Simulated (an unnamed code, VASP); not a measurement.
# Hf2Sc (Hf-Sc-Hf stack, (111) layers) in two plane-wave programs, part 2 of 2

Aim: how closely do two programs agree when they are given the same cell, functional and k mesh? Of the first pair: The structure shown is the start of the unnamed-code relaxation below; VASP solves that cell, so the two are compared at the walk's first step.

VASP 6.6.1 and the unnamed code.

So far. Step 6 (VASP: single point, PBE, relaxed cell, pair 2): The run ends at a pressure of -0.06 GPa, with forces up to 0.0067 eV/Å.

### 8. VASP: zone-centre phonons, PBE

Level of this step: PBE; plane waves and PAW (Hf_pv, Sc_sv) (VASP).

Second derivatives magnify differences that forces hide, and they need a tight electronic threshold.

Contents of INCAR:

```
SYSTEM = Hf2Sc
PREC = Accurate
ENCUT = 500
EDIFF = 1E-08
NELM = 120
ISMEAR = 1
SIGMA = 0.2
LREAL = .FALSE.
ALGO = Normal
GGA = PE
NBANDS = 21
LASPH = .TRUE.
LORBIT = 11
LWAVE = .FALSE.
LCHARG = .FALSE.
ISIF = 2
LDIPOL = .TRUE.
IDIPOL = 3
DIPOL = 0.5 0.5 0.237
LVHAR = .TRUE.
IBRION = 8
GGA_COMPAT = .FALSE.
NELMDL = -8
KPAR = 2
```

Contents of POSCAR:

```
Hf2Sc
1.0
    3.0877620723      0.0000000000      0.0000000000
   -1.5438810361      2.6740803954      0.0000000000
    0.0000000000      0.0000000000     34.5236769039
Hf Sc
2 1
Direct
    0.0000000000      0.0000000000      0.1610566476
    0.6666666667      0.3333333333      0.3128743315
    0.3333333333      0.6666666667      0.2369654896
```

Contents of KPOINTS:

```
Automatic mesh
0
Gamma
6 6 1
0 0 0
```

The projector-augmented-wave data sets are Hf_pv and Sc_sv (PBE family, release 64).

Started as:

```bash
> mpirun -np 2 vasp_std
```

Numbers of over 12 decimals in the logs are rounded to 6 here.

Log:

```text
[... set-up lines as in an earlier step ...]
 entering main loop
       N       E                     dE             d eps       ncg     rms          rms(c)
DAV:   1     0.207914307089E+03    0.20791E+03   -0.15711E+04   438   0.108E+03
DAV:   2    -0.997537492711E+01   -0.21789E+03   -0.21049E+03   314   0.353E+02
DAV:   3    -0.253025862784E+02   -0.15327E+02   -0.14632E+02   431   0.859E+01
DAV:   4    -0.263176947729E+02   -0.10151E+01   -0.94328E+00   400   0.174E+01
[...]
DAV:  40    -0.238277733518E+02   -0.12944E-07   -0.82314E-11   192   0.177E-04    0.383E-05
DAV:  41    -0.238277733637E+02   -0.11911E-07    0.12451E-11   187   0.114E-04    0.303E-05
DAV:  42    -0.238277733668E+02   -0.30250E-08    0.11983E-10   192   0.101E-04
   1 F= -.23827773E+02 E0= -.23816800E+02  d E =-.329188E-01
 Linear response reoptimize wavefunctions to high precision
DAV:   1    -0.238277733673E+02   -0.53751E-09    0.17420E-10   197   0.757E-05
DAV:   2    -0.238277733672E+02    0.87311E-10    0.22635E-10   207   0.437E-05
 Linear response DOF=           4
 Linear response progress:
[...]
RMM:  25    -0.721976971185E+00   -0.23847E-07   -0.22062E-08  1191   0.351E-05    0.196E-05
RMM:  26    -0.721977005885E+00   -0.34701E-07   -0.29345E-08  1209   0.287E-05    0.859E-06
RMM:  27    -0.721977003196E+00    0.26894E-08   -0.89360E-09  1070   0.208E-05    0.701E-06
 first order change of Fermi-energy  -0.16596E-02
 force on displaced ion       3 direction 1 :  -1.878   0.000   0.000
 Linear response progress:
  Degree of freedom:   4/  4
       N       E                     dE             d eps       ncg     rms          rms(c)
RMM:   1    -0.952226632812E+00   -0.95223E+00   -0.61613E+01   432   0.135E+02
RMM:   2    -0.134424050389E+01   -0.39201E+00   -0.17181E-01   507   0.354E+00    0.173E+01
RMM:   3    -0.967325291750E+02   -0.95388E+02   -0.24125E+01   732   0.217E+01    0.251E+02
RMM:   4    -0.843961527560E+00    0.95889E+02   -0.17231E+01   525   0.196E+01    0.187E+00
[...]
RMM:  30    -0.881147998958E+00   -0.15455E-07   -0.45452E-09   624   0.294E-05    0.184E-05
RMM:  31    -0.881148013283E+00   -0.14325E-07    0.34690E-08   556   0.225E-05    0.172E-05
RMM:  32    -0.881148022391E+00   -0.91079E-08   -0.13266E-08   547   0.186E-05    0.160E-05
 first order change of Fermi-energy   0.12451E+00
 force on displaced ion       3 direction 3 :  -0.000   0.000 -15.505
 Linear response finished
```

Hardware: 2 MPI ranks of Intel Xeon Platinum 8375C at 2.90GHz (Ice Lake), shared host.

OUTCAR, selected parts (step 8):

```text
  Total       -0.2581469     -0.2581469      0.0736422     -0.0000000      0.0000000     -0.0000000
  in kB       -1.4509155     -1.4509155      0.4139063     -0.0000000      0.0000000     -0.0000000
  external PRESSURE =      -0.8293082 kB  Pullay stress =       0.0000000 kB

 POSITION                                       TOTAL-FORCE (eV/Angst)
 -----------------------------------------------------------------------------------
      0.00000      0.00000      5.56027         0.000000     -0.000000     -0.018142
      1.54388      0.89136     10.80157        -0.000000      0.000000      0.018142
     -0.00000      1.78272      8.18092         0.000000      0.000000      0.000000
 -----------------------------------------------------------------------------------
    total drift:                                0.000000     -0.000000     -0.000004

[... 2 further parts left out ...]
```

Energies printed during the response cycles are not total energies of the cell.

### 9. The unnamed code: zone-centre phonons, PBE

The same cell, functional, mesh and smearing now go to the unnamed code, which takes its cutoff from its data sets.

The cell is taken from a series of runs on this material, whose earlier steps may have relaxed, scaled, displaced or heated it; both programs get it as it stands.

Contents of input.yaml:

```yaml
crystal:
  lattice:
    - [3.0877620723, 0.0, 0.0]
    - [-1.5438810361, 2.6740803954, 0.0]
    - [0.0, 0.0, 34.5236769039]
  atoms:
    - { symbol: Hf, position: [0.0, 0.0, 0.1610566476] }
    - { symbol: Sc, position: [0.3333333333, 0.6666666667, 0.2369654896] }
    - { symbol: Hf, position: [0.6666666667, 0.3333333333, 0.3128743315] }
  periodic: [true, true, false]
kpoints:
  mp_grid: { grid: [6, 6, 1] }
hamiltonian:
  xc: pbe
  pseudopotentials: { kind: paw, paw: { folder: soft_1 } }
scf:
  occupations: { method: methfessel_paxton, width: 0.2 }
output:
  eigenvalues: true
phonons:
  method: dfpt
  qmesh: [2, 2, 1]
  temperatures: { t_max: 1000, t_step: 50 }
  qpath:
    path:
      - [0.0, 0.0, 0.0]
      - [0.5, 0.0, 0.0]
      - [0.33333333, 0.33333333, 0.0]
      - [0.0, 0.0, 0.0]
    npoints: 10
```

Started as:

```bash
> dft run input.yaml --threads 4 --pin off --max-ram 12288MiB --backend cpu --events-out ev --progress --plain --runs-dir out
```

Log:

```text
[...]
largest difference from the sums on the solved wave vectors: F 8.06e-2 eV, S 1.08e-4 and C_V 2.73e-5 eV/K
  zero-point energy: 0.045761 eV/cell   skipped modes (ω ≤ 0): 74, of them read as no rigid motion or as one in doubt: 71 (1.179e0 modes/cell left out, lowest -45.93 cm⁻¹)   left out of the sums: 1.32e-1 of the cell's modes: C_V's classical limit lies that fraction below 3 k_B per atom; for a crystal, a wire or a layer, F and S can be off by more, and a phonons.interpolated_qmesh denser along its periods is the remedy for the sampling
[key lines of the parts left out:]
SCF converged after 17 iterations
Free energy (F): -33577.964632 eV
Fermi energy:    -4.381947 eV
```

Run time: 85 s. Hardware: 4 threads of Arm Neoverse V2, shared host; peak memory 1.3 GiB.

### 10. Differences

What differs besides the data sets and the points named for the pairs above, as far as they apply: VASP's run holds the zone centre alone; the data sets hold 63 valence electrons in the unnamed code (on its PAW soft_1 files) and 31 in VASP; the cutoff is 420 eV in the unnamed code and 500 eV in VASP. Total energies have different zeros and are not compared.

The two programs side by side:

| quantity | unnamed code | VASP | difference |
| --- | --- | --- | --- |
| frequency 9 of the sorted lists (cm⁻¹) | 114.2 | 307.1 | -193.0 |

That frequency is where the two lists differ most. Here are all the zone-centre modes by rising frequency (cm⁻¹; imaginary ones negative). Three are rigid translations and should lie at zero:

| program | modes |
| --- | --- |
| unnamed code | 0.0, 0.0, 0.0, 32.8, 32.8, 70.6, 113.9, 113.9, 114.2 |
| VASP | -133.8, -0.2, -0.2, 32.8, 32.8, 69.9, 113.2, 113.2, 307.1 |

Not compared: the zone-centre modes one by one (VASP has an acoustic mode far from zero). Where the cell holds vacuum, a pressure given here is an average over it and none of the material.

### 11. Summary of results

| Property | Result |
| --- | --- |
| r.m.s. force difference (single point, PBE, start cell, pair 1) | 1.8 % of the r.m.s. force |
| r.m.s. force difference (single point, PBE, relaxed cell, pair 2) | 3.2 meV/Å |
| difference in frequency 9 of the sorted lists (zone-centre phonons, PBE) | -193 cm⁻¹ |

What this shows: The r.m.s. force difference is 1.8 % of the r.m.s. force (single point, PBE, start cell, pair 1), within the 3 % picked in this series as the mark of a large difference. The data sets hold unlike numbers of valence electrons (63 in the unnamed code and 31 in VASP), so part of the differences may come from the potentials. What causes the difference of the zone-centre phonons, PBE pair stays open here. 1 further pair of this series is not shown here. How closely two codes agree says nothing of how well the functional describes the real material.

### Going back: the dipole correction in a response run

The input of VASP's phonon run in step 8 combines linear response (IBRION = 8) with the dipole correction (LDIPOL). VASP doesn't warn of that, but in this version the combination can spoil the modes that move atoms along the normal. The modes show it: a free slab can be moved in any direction at no cost, so three of them must be zero, yet only two lie within 10 cm⁻¹ of zero.

The rerun leaves the dipole correction out. Changes to INCAR:

```diff
-LDIPOL = .TRUE.
-IDIPOL = 3
-DIPOL = 0.5 0.5 0.237
-LVHAR = .TRUE.
```

VASP rounds the bands to 22 for these ranks. The runs side by side:

| run | LDIPOL |
| --- | --- |
| first run | on |
| rerun | off |
| finite displacements | on |

The modes in cm⁻¹, with imaginary ones negative and each column sorted, so that a row need not be the same vibration throughout:

| no. | first run | rerun | finite displacements | unnamed code, unchanged |
| --- | --- | --- | --- | --- |
| 1 | -133.8 | -0.6 | 0.0 | 0.0 |
| 2 | -0.2 | -0.2 | 0.0 | 0.0 |
| 3 | -0.2 | -0.2 | 0.0 | 0.0 |
| 4 | 32.8 | 32.8 | 32.7 | 32.8 |
| 5 | 32.8 | 32.8 | 32.7 | 32.8 |
| 6 | 69.9 | 70.4 | 70.1 | 70.6 |
| 7 | 113.2 | 113.1 | 113.4 | 113.9 |
| 8 | 113.2 | 113.1 | 113.4 | 113.9 |
| 9 | 307.1 | 114.6 | 113.6 | 114.2 |

Finite displacements (IBRION = 6) are an independent check, and do work with the dipole correction. Row by row, the rerun and that check differ by at most 1.1 cm⁻¹. Differences are taken before rounding. The first run was on 2 MPI ranks of Intel Xeon Platinum 8375C at 2.90GHz (Ice Lake), shared host. The new runs used another build of VASP 6.6.1, on 4 MPI ranks of AMD EPYC (Zen 3) in a virtual machine, shared host.

Row by row, the first run and the rerun differ most at no. 1 (-133.8 against -0.6 cm⁻¹) and no. 9 (307.1 against 114.6 cm⁻¹). Row by row, the rerun and the unnamed code differ by at most 0.8 cm⁻¹. The new values replace the first ones. The other numbers above are still those of the first settings.

[Lines on the potential files, build, host, timing and source positions are cut from VASP's logs without a mark.]

[Logs are printed without paths, hosts, clocks, repeated set-up lines and the standing remarks that a program may print on its own settings, such as how far it seeks lower states.]

[Hosts, paths, dates, database ids (printed as entryN), source tags and the programs' standing remarks are cut or masked in the printed files.]

[VASP runs that did not converge can be left out without a line of their own.]
